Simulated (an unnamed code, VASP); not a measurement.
# InTe in two plane-wave programs, part 2 of 2

Wanted: the spread between two codes on one cell, functional and k mesh. Of the first pair: The structure shown is the end of the unnamed-code relaxation below.

VASP 6.6.1 and the unnamed code.

So far. Step 4 (Comparison): The largest component of a force difference here is 12 meV/Å. A gap on the mesh is an upper bound, since the band edges may lie between its points. Where the cell holds vacuum, a pressure given here is an average over it and none of the material.

## Step 5: unnamed code: relaxation, PBE

Level of this step: the unnamed code beside VASP: Kohn-Sham DFT, plane waves, PBE (unnamed code).

The two programs are compared at the cell with which this relaxation starts, whose forces are those of its first step.

The structure compared here is the start of the unnamed-code relaxation; VASP solves that cell, so the two are compared at the walk's first step.

input.yaml

```yaml
crystal:
  lattice:
    - [4.45, 0.0, 0.0]
    - [-2.225, 3.85381, 0.0]
    - [0.0, 0.0, 22.0]
  atoms:
    - { symbol: In, position: [0.333333, 0.666667, 0.563636] }
    - { symbol: In, position: [0.333333, 0.666667, 0.436364] }
    - { symbol: Te, position: [0.666667, 0.333333, 0.621591] }
    - { symbol: Te, position: [0.666667, 0.333333, 0.378409] }
  periodic: [true, true, false]
kpoints:
  mp_grid: { grid: [9, 9, 1] }
hamiltonian:
  xc: pbe
  pseudopotentials: { kind: paw, paw: { folder: soft_1 } }
scf:
  occupations: { method: gaussian, width: 0.02 }
output:
  forces: true
  stress: true
  eigenvalues: true
relax:
  adjacent_minimum: "off"
  f_tol: 0.005
  max_steps: 80
  cell: { stress_2d_tol: 0.02 }
```

On the command line:

```
$ dft run input.yaml --threads 4 --pin off --max-ram 16384MiB --backend cpu --events-out ev --progress --plain --runs-dir out
```

Some long numbers in the logs are rounded to 6 decimals here.

The program printed:

```text
[...]
--- Relaxed structure (6 steps of the walk, 6 accepted, 1 SCFs on fresh bases) ---
[...]
cell:  # Å, volume = 574.0374 Å³
    - [4.383239, -3.705863332107058e-18, 0]
    - [-2.191620, 3.795997, 0]
    - [0, 0, 34.500008]
  atoms:
    - { symbol: In, position: [0.333333, 0.666667, 0.359746] }
    - { symbol: In, position: [0.333333, 0.666667, 0.277935] }
    - { symbol: Te, position: [0.666667, 0.333333, 0.399838] }
    - { symbol: Te, position: [0.666667, 0.333333, 0.237843] }
[key lines of the parts left out:]
SCF converged after 7 iterations
Free energy (F): -25157.298708 eV
Fermi energy:    -4.739065 eV
P = ½ c Tr σ = -0.0003 N/m
```

Run time: 34 s. Hardware: 4 threads of Intel Xeon Platinum 8488C (Sapphire Rapids), shared host; peak memory 1.1 GiB.

## Step 6: VASP: single point, PBE, start cell, pair 2

The same cell, functional, mesh and smearing now go to VASP, with its own data sets.

INCAR

```
SYSTEM = InTe
PREC = Accurate
ENCUT = 400
EDIFF = 1E-06
NELM = 120
ISMEAR = 0
SIGMA = 0.02
LREAL = .FALSE.
ALGO = Normal
GGA = PE
NBANDS = 25
LORBIT = 11
LWAVE = .FALSE.
LCHARG = .FALSE.
ISIF = 2
LDIPOL = .TRUE.
IDIPOL = 3
DIPOL = 0.5 0.5 0.319
LVHAR = .TRUE.
LASPH = .TRUE.
GGA_COMPAT = .FALSE.
EFERMI = MIDGAP
NELMDL = -8
KPAR = 2
```

POSCAR

```
InTe
1.0
    4.4499980000      0.0000000000      0.0000000000
   -2.2249990000      3.8538120000      0.0000000000
    0.0000000000      0.0000000000     34.5000080000
In Te
2 2
Direct
    0.3333333333      0.6666666667      0.3594199746
    0.3333333333      0.6666666667      0.2782610369
    0.6666666667      0.3333333333      0.3963767777
    0.6666666667      0.3333333333      0.2413042339
```

KPOINTS

```
Automatic mesh
0
Gamma
9 9 1
0 0 0
```

PAW data sets: In_d and Te (PBE family, release 64).

On the command line:

```
$ mpirun -np 2 vasp_std
```

The program printed:

```text
[... set-up lines as in an earlier step ...]
 entering main loop
       N       E                     dE             d eps       ncg     rms          rms(c)
DAV:   1     0.247944666109E+03    0.24794E+03   -0.12659E+04   752   0.907E+02
DAV:   2     0.933581996672E+01   -0.23861E+03   -0.23606E+03   717   0.261E+02
DAV:   3    -0.121514951708E+02   -0.21487E+02   -0.21409E+02   789   0.999E+01
DAV:   4    -0.129131305729E+02   -0.76164E+00   -0.76115E+00   771   0.224E+01
[...]
DAV:  21    -0.127224628697E+02   -0.46723E-05   -0.59878E-08   575   0.137E-03    0.577E-04
DAV:  22    -0.127224663886E+02   -0.35188E-05   -0.70778E-08   488   0.889E-04    0.389E-04
DAV:  23    -0.127224670843E+02   -0.69570E-06   -0.46508E-09   446   0.457E-04
   1 F= -.12722467E+02 E0= -.12722467E+02  d E =0.000000E+00
```

Hardware: 2 MPI ranks of Intel Xeon Platinum 8488C (Sapphire Rapids), shared host.

From OUTCAR (step 6):

```text
  Total        0.0811528      0.0811528      1.2966283      0.0000000      0.0000000      0.0000000
  in kB        0.2197579      0.2197580      3.5112079      0.0000000      0.0000000      0.0000000
  external PRESSURE =       1.3169080 kB  Pullay stress =       0.0000000 kB

 POSITION                                       TOTAL-FORCE (eV/Angst)
 -----------------------------------------------------------------------------------
     -0.00000      2.56921     12.39999         0.000000      0.000000     -0.208848
     -0.00000      2.56921      9.60001         0.000000      0.000000      0.208848
      2.22500      1.28460     13.67500        -0.000000      0.000000      0.359606
      2.22500      1.28460      8.32500        -0.000000      0.000000     -0.359606
 -----------------------------------------------------------------------------------
    total drift:                                0.000001      0.000013     -0.000061

  FREE ENERGIE OF THE ION-ELECTRON SYSTEM (eV)
  ---------------------------------------------------
  free  energy   TOTEN  =       -12.7224670843 eV

  energy  without entropy=      -12.7224670843  energy(sigma->0) =      -12.72246708

[... 1 part as in an earlier step ...]

[... 2 further parts left out ...]
[key lines of the parts left out:]
E-fermi :  -2.4863
```

The run ends at a pressure of 0.13 GPa, with forces up to 0.36 eV/Å.

## Step 7: Side by side

What differs besides the data sets and the points named for the pairs above, as far as they apply: the data sets hold 58 valence electrons in the unnamed code (on its PAW soft_1 files) and 38 in VASP; the unnamed code takes its cutoff from its data sets, VASP runs at 400 eV. Total energies have different zeros and are not compared.

Forces (eV/Å; atoms numbered as in POSCAR):

| atom | unnamed code x, y, z | VASP x, y, z |
| --- | --- | --- |
| In1 | 0.000, 0.000, -0.198 | 0.000, 0.000, -0.209 |
| In2 | 0.000, 0.000, 0.198 | 0.000, 0.000, 0.209 |
| Te3 | 0.000, 0.000, 0.348 | 0.000, 0.000, 0.360 |
| Te4 | 0.000, 0.000, -0.348 | 0.000, 0.000, -0.360 |

The forces differ by 6.5 meV/Å r.m.s., which is 3.9 % of the r.m.s. force of 0.170 eV/Å (both taken over all components). Where the cell holds vacuum, a pressure given here is an average over it and none of the material.

## Step 8: unnamed code: relaxation, PBE

This run makes the geometry at which the two programs are then compared.

The structure compared here is the end of the unnamed-code relaxation.

This is the run of step 5 again, met here at its other cell.

## Step 9: VASP: single point, PBE, relaxed cell, pair 3

The same cell, functional, mesh and smearing now go to VASP, with its own data sets.

INCAR is that of step 6.

POSCAR

```
InTe
1.0
    4.3832393420      0.0000000000      0.0000000000
   -2.1916196710      3.7959966211      0.0000000000
    0.0000000000      0.0000000000     34.5000080000
In Te
2 2
Direct
    0.3333333333      0.6666666667      0.3597463022
    0.3333333333      0.6666666667      0.2779347093
    0.6666666667      0.3333333333      0.3998381146
    0.6666666667      0.3333333333      0.2378428969
```

KPOINTS is that of step 6.

On the command line:

```
$ mpirun -np 2 vasp_std
```

The program printed:

```text
[... set-up lines as in an earlier step ...]
 entering main loop
       N       E                     dE             d eps       ncg     rms          rms(c)
[... 25 cycles as in an earlier step ...]
   1 F= -.12763495E+02 E0= -.12763495E+02  d E =0.000000E+00
```

OUTCAR, selected parts (step 9):

```text
[... 6 parts as in an earlier step ...]

[... 1 further part left out ...]
[key lines of the parts left out:]
E-fermi :  -2.3738
```

The run ends at a pressure of 0.00 GPa, with forces up to 0.012 eV/Å.

## Step 10: Comparison

What differs besides the data sets and the points named for the pairs above, as far as they apply: the data sets hold 58 valence electrons in the unnamed code (on its PAW soft_1 files) and 38 in VASP. Total energies have different zeros and are not compared.

Both answers:

| quantity | unnamed code | VASP | difference |
| --- | --- | --- | --- |
| gap on the k mesh (eV) | 1.345 | 1.321 | +0.025 |

The largest component of a force difference here is 12 meV/Å. A gap on the mesh is an upper bound, since the band edges may lie between its points. Where the cell holds vacuum, a pressure given here is an average over it and none of the material.

## Step 11: Summary of results

```json
{"difference in gap on the k mesh (single point, PBE, relaxed cell, pair 1)": "0.025 eV", "r.m.s. force difference (single point, PBE, relaxed cell, pair 1)": "6.7 meV/Å", "r.m.s. force difference (single point, PBE, start cell, pair 2)": "6.5 meV/Å", "difference in gap on the k mesh (single point, PBE, relaxed cell, pair 3)": "0.025 eV", "r.m.s. force difference (single point, PBE, relaxed cell, pair 3)": "6.7 meV/Å"}
```

The r.m.s. force difference is 6.7 meV/Å (single point, PBE, relaxed cell, pair 1), within the 12 meV/Å picked in this series as the mark of a large difference. The data sets hold unlike numbers of valence electrons (58 in the unnamed code and 38 in VASP), so part of the differences may come from the potentials. Pairs 1 and 3 hold one cell, so they aren't independent. 1 further pair of this series is not shown here. How closely two codes agree says nothing of how well the functional describes the real material.

[Lines on the potential files, build, host, timing and source positions are cut from VASP's logs without a mark.]

[Logs are printed without paths, hosts, clocks, repeated set-up lines and the standing remarks that a program may print on its own settings, such as how far it seeks lower states.]

[Hosts, paths, dates, database ids (printed as entryN), source tags and the programs' standing remarks are cut or masked in the printed files.]

[VASP runs that did not converge can be left out without a line of their own.]
